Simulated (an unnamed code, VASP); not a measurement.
# GaN: VASP beside the unnamed code, part 2 of 2

Aim: how closely do two programs agree when they are given the same cell, functional and k mesh?

VASP 6.6.1 and the unnamed code.

So far: The starting structure; VASP: G0W0 gap, PBE.

**3. The unnamed code: G0W0 gap, PBE**

Level of this step: the unnamed code beside VASP: G0W0 on Kohn-Sham DFT, plane waves, PBE, G0W0 (unnamed code).

The unnamed code runs on its default PAW (the set named soft_2) files.

The same cell, functional and mesh now go to the unnamed code, which takes its cutoff from its data sets.

The input, input.yaml:

```yaml
crystal:
  lattice:
    - [0.0, 2.2535006075, 2.2535006075]
    - [2.2535006075, 0.0, 2.2535006075]
    - [2.2535006075, 2.2535006075, 0.0]
  atoms:
    - { symbol: Ga, position: [0.0, 0.0, 0.0] }
    - { symbol: "N", position: [0.75, 0.75, 0.75] }
hamiltonian:
  xc: pbe
  pseudopotentials: { kind: paw }
kpoints:
  mp_grid: { grid: [8, 8, 8] }
scf:
  occupations: { method: fixed }
gw:
  n_empty_bands: 47
  ecut_chi: 100.0
  qp_bands: [v2, c2]
  qp_kpoints: band_edges
  screening: { model: contour_deformation }
```

Launch:

```sh
$ dft run input.yaml --threads 4 --pin off --max-ram 9216MiB --backend cpu --events-out ev --progress --plain --runs-dir out
```

Numbers of over 12 decimals in the logs are rounded to 6 here.

The program printed:

```text
Engine: dft, x86_64-unknown-linux-gnu
Pseudopotentials: kind: paw
Pseudopotential: Ga, paw, valence charge 13, recommended cutoff 420 eV (normal), Ga.paw
Pseudopotential: N, paw, valence charge 5, recommended cutoff 420 eV (normal), N.paw
Functional definition: PBE
  parameter kappa = 0.804
  parameter beta = 0.066725
  exchange = pbe_x(kappa = kappa, mu = beta*pi^2/3)
  correlation = pbe_c(beta = beta)
Crystal: 2 atoms, lattice volume = 22.888 Å³
Basis set: ecut = 420 eV, 459 PW (Γ)
Bands: 13, of which v1, the nominal top of the filled ones, is band 9 counted from 1 (8 counted from 0)
Symmetry: 24 space group operations
Space group: F-43m (ITA 216), of the structure as read, at distance tolerance 2.8e-5 Å
k-points: 29 of 512 (time reversal used)
Non-local potential: Ga, projectors of the file, l = 0: 2, l = 1: 2, l = 2: 3, l = 3: 1
Non-local potential: N, projectors of the file, l = 0: 2, l = 1: 2, l = 2: 1
PAW form: soft (Blöchl's): semilocal exchange-correlation on the pseudo side does not see the compensation charge
PAW one-centre angular grid: Ga, 590 points (default); XC on 64 Gauss nodes
PAW one-centre angular grid: N, 110 points (default); XC on 64 Gauss nodes
Initial density: superposition of atomic densities (neutral atoms: chi_scale 0, normalization atom), corrected by the library's trained network
Initial wavefunctions: pseudopotential atomic-orbital guess
Functional: x = pbe(κ = 0.804, μ = 0.219515), c = pbe(β = 0.066725)
SCF iter   1: F=—  HF=-4167.897424 eV  |F-HF|=—  |Δ(HF+E_count)|=         —  Δρ=6.19e-4  dr2=2.76e-5  ethr=1.77e-3  ⟨swp⟩=4.2  Hψ=1723  notcnv=0  defer=44
preconditioner: auto → none  [insulator: Δε(μ)=1.714 eV  Ē_g=18.753 eV  n_scr=8 (ndim 8)  ℏωp=32.9 eV  f_vac=0.001  ε∞_Penn≈4.1]
SCF iter   2: F=—  HF=-4167.897720 eV  |F-HF|=—  |Δ(HF+E_count)|=   2.96e-4  Δρ=3.30e-4  dr2=7.28e-6  ethr=1.53e-7  ⟨swp⟩=2.8  Hψ=953  notcnv=0  defer=58
SCF iter   3: F=—  HF=-4167.897762 eV  |F-HF|=—  |Δ(HF+E_count)|=   4.19e-5  Δρ=1.33e-4  dr2=1.26e-6  ethr=4.04e-8  ⟨swp⟩=2.0  Hψ=621  notcnv=0  defer=58
SCF iter   4: F=—  HF=-4167.897770 eV  |F-HF|=—  |Δ(HF+E_count)|=   8.55e-6  Δρ=2.02e-5  dr2=7.53e-8  ethr=6.99e-9  ⟨swp⟩=2.0  Hψ=638  notcnv=0  defer=58
iter 5 did not close the SCF: its close was put off for the readings that it lacked (scf_convergence_deferred on its scf_iter line)
SCF iter   5: F=-4167.897770 eV  HF=-4167.897770 eV  |F-HF|=2.47e-8  |Δ(HF+E_count)|=   7.62e-9  Δρ=1.35e-5  dr2=3.28e-8  ethr=4.18e-10  ⟨swp⟩=2.0  Hψ=638  notcnv=0  defer=58
SCF iter   6: F=-4167.897770 eV  HF=-4167.897770 eV  |F-HF|=1.15e-8  |Δ(HF+E_count)|=   2.87e-9  Δρ=8.21e-6  dr2=1.43e-8  ethr=1.82e-10  ⟨swp⟩=3.6  Hψ=1622  notcnv=0
SCF 1 converged in 6 iterations: F = -4167.897770 eV  dr2 = 1.43e-8
  greatest PAW one-centre occupation: 0.995 electrons in one spin orbital (limit 2), on the Ga atom at site 0 (counted from 0), in its partial waves of l = 2
NSCF: frozen V_eff on 29 k-points
G₀W₀ screening: q 1/29
G₀W₀ screening: q 2/29 (q-point 23)
G₀W₀ screening: q 3/29 (q-point 26)
G₀W₀ screening: q 4/29 (q-point 7)
G₀W₀ screening: q 5/29 (q-point 8)
G₀W₀ screening: q 6/29 (q-point 9)
G₀W₀ screening: q 7/29 (q-point 10)
G₀W₀ screening: q 8/29 (q-point 11)
G₀W₀ screening: q 9/29 (q-point 14)
G₀W₀ screening: q 10/29 (q-point 15)
G₀W₀ screening: q 11/29 (q-point 16)
G₀W₀ screening: q 12/29 (q-point 19)
G₀W₀ screening: q 13/29 (q-point 22)
G₀W₀ screening: q 14/29 (q-point 24)
G₀W₀ screening: q 15/29 (q-point 25)
G₀W₀ screening: q 16/29 (q-point 27)
G₀W₀ screening: q 17/29 (q-point 12)
G₀W₀ screening: q 18/29 (q-point 17)
G₀W₀ screening: q 19/29 (q-point 20)
G₀W₀ screening: q 20/29 (q-point 28)
G₀W₀ screening: q 21/29 (q-point 2)
G₀W₀ screening: q 22/29 (q-point 3)
G₀W₀ screening: q 23/29 (q-point 4)
G₀W₀ screening: q 24/29 (q-point 6)
G₀W₀ screening: q 25/29 (q-point 13)
G₀W₀ screening: q 26/29 (q-point 18)
G₀W₀ screening: q 27/29 (q-point 29)
G₀W₀ screening: q 28/29 (q-point 5)
G₀W₀ screening: q 29/29 (q-point 21)
G₀W₀ self-energy: k 1/12
G₀W₀ self-energy: k 2/12
G₀W₀ self-energy: k 3/12
G₀W₀ self-energy: k 4/12
G₀W₀ self-energy: k 5/12
G₀W₀ self-energy: k 6/12
G₀W₀ self-energy: k 7/12
G₀W₀ self-energy: k 8/12
G₀W₀ self-energy: k 9/12
G₀W₀ self-energy: k 10/12
G₀W₀ self-energy: k 11/12
G₀W₀ self-energy: k 12/12
SCF converged after 6 iterations
Free energy (F): -4167.897770 eV
Harris-Foulkes:  -4167.897770 eV  (|F-HF|=1.15e-8)
Internal energy: -4167.897770 eV  (E = F + TS)
E sigma→0 (E₀):  -4167.897770 eV
Fermi energy:    9.650354 eV
--- Per-component energies (eV) ---
  E_band       = -5.643598
  E_kinetic    = 247.133513
  E_local      = -1949.948553  (includes V_loc(G=0)·N_el)
  E_nonlocal   = 474.310195
  E_hartree    = 897.115330
  E_xc         = -128.818706
  E_vxc        = -134.162144  (∫ρ·V_xc dr)
  E_paw        = -2120.254735  (= ΣΔE_a)
  E_vpaw       = -437.205701  (= ΣTr[D̂ρ^β])
  E_aug_tail   = 0.000139  (compensation charges beyond the density's cutoff)
  E_ewald      = -1587.434954
  E_smearing   = -0.000000  (= −TS)
  E_closure    = 0.000000  (closes the sum)
  Σ components = -4167.897770   (vs F -4167.897770, Δ=0.00e0)
--- Band table (eV; the first three rows and the last of 29) ---
  k-point 0: bands = [... 5 lower, -3.5203, 9.6504, 9.6504, 9.6504, 11.3671, 19.9614, 19.9614, 19.9614]
  k-point 1: bands = [... 5 lower, -3.5219, 8.1221, 9.4890, 9.4890, 12.5183, 19.2543, 20.1978, 20.1978]
  k-point 2: bands = [... 5 lower, -3.4654, 5.7942, 9.1302, 9.1302, 13.7084, 18.4337, 20.4151, 20.4151]
  k-point 28: bands = [... 5 lower, -1.5451, 3.9561, 5.9589, 6.0142, 15.8705, 18.0350, 19.9148, 20.7604]
--- G₀W₀: contour deformation, 6 samples at zero and on the imaginary axis and 4 off it, 512 q-points, 47 empty bands' worth ---
  eigenvalues of the whole cell's RPA ε∞ on this k-mesh (on a slab, of 1 + 4πα/V) = 5.9708, 5.9708, 5.9708; static W/v taken at q = 0 is 0.167480
  gw.qp_kpoints: band_edges: 12 of 29 stored k-points solved, in 1 pass; an edge of the gap read off the rows below is read off those points alone
    valence top: of the k-points left out ik 10 came nearest to being solved in a further pass, in band 9 (counted from 1, as in the quasiparticle table): it holds the edge there only if its correction is more favourable than any solved in that band by at least 0.569 eV; those differ by 0.325 eV
    conduction bottom: of the k-points left out ik 18 came nearest to being solved in a further pass, in band 10 (counted from 1, as in the quasiparticle table): it holds the edge there only if its correction is more favourable than any solved in that band by at least 1.964 eV; those differ by 0.716 eV
    ik  band        ε_KS         Σx   Σc(E_QP)       V_xc       Z   E_QP_lin       E_QP  E_QP is
     0     8      9.6504   -23.8333     3.1889   -20.2599  0.7719     9.2640     9.2659  root
     0     9      9.6504   -23.8333     3.1889   -20.2599  0.7719     9.2640     9.2659  root
     0    10     11.3671   -11.6065    -3.4026   -15.7050  0.8068    12.0682    12.0629  root
     0    11     19.9614    -7.8672    -5.1706   -13.8889  0.7968    20.8260    20.8124  root
     1     8      9.4890   -23.6658     3.2343   -20.0251  0.7714     9.0804     9.0827  root
     1     9      9.4890   -23.6658     3.2343   -20.0251  0.7714     9.0804     9.0827  root
     1    10     12.5183   -12.2352    -3.3845   -16.3883  0.7977    13.2940    13.2868  root
     1    11     19.2543    -8.0786    -5.1395   -14.0866  0.7943    20.1372    20.1227  root
     2     8      9.1302   -23.3051     3.3276   -19.5312  0.7699     8.6811     8.6840  root
     2     9      9.1302   -23.3051     3.3276   -19.5312  0.7699     8.6811     8.6840  root
     2    10     13.7084   -10.9410    -4.0672   -15.8731  0.7978    14.5844    14.5732  root
     2    11     18.4337    -8.6947    -5.1931   -14.8133  0.7803    19.3762    19.3592  root
     3     8      8.8078   -22.9730     3.4018   -19.0960  0.7685     8.3293     8.3327  root
     3     9      8.8078   -22.9730     3.4018   -19.0960  0.7685     8.3293     8.3327  root
     3    10     14.2089   -10.2391    -4.2953   -15.3814  0.8065    15.0666    15.0558  root
     3    11     18.3020    -9.0009    -5.4592   -15.4137  0.7617    19.2794    19.2557  root
     4     8      8.6836   -22.8384     3.4288   -18.9241  0.7679     8.1944     8.1980  root
     4     9      8.6836   -22.8384     3.4288   -18.9241  0.7679     8.1944     8.1980  root
     4    10     14.2886   -10.1293    -4.3055   -15.2652  0.8106    15.1290    15.1190  root
     4    11     18.3714    -8.9747    -5.6051   -15.5195  0.7492    19.3313    19.3112  root
     5     8      9.1743   -23.3564     3.2950   -19.6091  0.7704     8.7192     8.7221  root
     5     9      9.1743   -23.3564     3.2950   -19.6091  0.7704     8.7192     8.7221  root
     5    10     12.8866   -12.4200    -3.4075   -16.6274  0.7940    13.6949    13.6865  root
     5    11     18.7577    -8.0418    -5.0134   -13.8955  0.8033    19.6113    19.5979  root
[...]
23     8      6.6489   -21.6980     3.7919   -17.2215  0.7536     5.9531     5.9644  root
    23     9      7.8839   -22.0083     3.5399   -17.8868  0.7643     7.2964     7.3023  root
    23    10     16.2780   -10.6667    -4.7396   -16.4190  0.7903    17.3119    17.2907  root
    23    11     16.6641    -8.6548    -4.6929   -14.0225  0.7868    17.3478    17.3388  root
    28     8      5.9589   -21.6830     4.1163   -16.7573  0.7454     5.1311     5.1495  root
    28     9      6.0142   -19.5065     3.7079   -15.0893  0.7484     5.2911     5.3049  root
    28    10     15.8705    -9.8071    -4.3138   -14.7658  0.7912    16.5229    16.5155  root
    28    11     18.0350   -11.5689    -5.5465   -18.5112  0.7610    19.4870    19.4308  root
```

The job ended after 19 s (4 threads of Intel Xeon Platinum 8488C (Sapphire Rapids), shared host; peak memory 0.38 GiB; 62 s of CPU time).

In the SCF lines HF is the Harris–Foulkes energy and dr2 the Hartree energy of the density residual, in eV; the loop may stop once dr2 is under the threshold and the program's other checks hold. Hψ counts applications of the Hamiltonian.

**4. Comparison**

Known differences besides the potentials themselves: the two programs' PAW sets differ in cores and partial waves; the cutoff is 420 eV in the unnamed code and 450 eV in VASP; VASP leaves aspherical gradient terms in its spheres out (LASPH is not set), the unnamed code keeps them; the unnamed code integrates over frequency by contour deformation, VASP on a grid of NOMEGA points. Total energies have different zeros and are not compared.

Compared:

| quantity | unnamed code | VASP | difference |
| --- | --- | --- | --- |
| G0W0 gap on the mesh (eV) | 2.80 | 2.82 | -0.02 |
| PBE gap under it (eV) | 1.72 | 1.72 | -0.01 |

**5. Results**

| Item | Value |
| --- | --- |
| difference in G0W0 gap on the mesh (G0W0 gap, PBE) | -0.018 eV |

The difference in G0W0 gap on the mesh is -0.018 eV (G0W0 gap, PBE), within the 0.15 eV picked in this series as the mark of a large difference. Such differences can come from data sets, numerical settings and the points named under the comparisons, not from the functional's error against experiment.

[Lines on the potential files, build, host, timing and source positions are cut from VASP's logs without a mark.]

[Logs are printed without paths, hosts, clocks, repeated set-up lines and the standing remarks that a program may print on its own settings, such as how far it seeks lower states.]

[Hosts, paths, dates, database ids (printed as entryN), source tags and the programs' standing remarks are cut or masked in the printed files.]
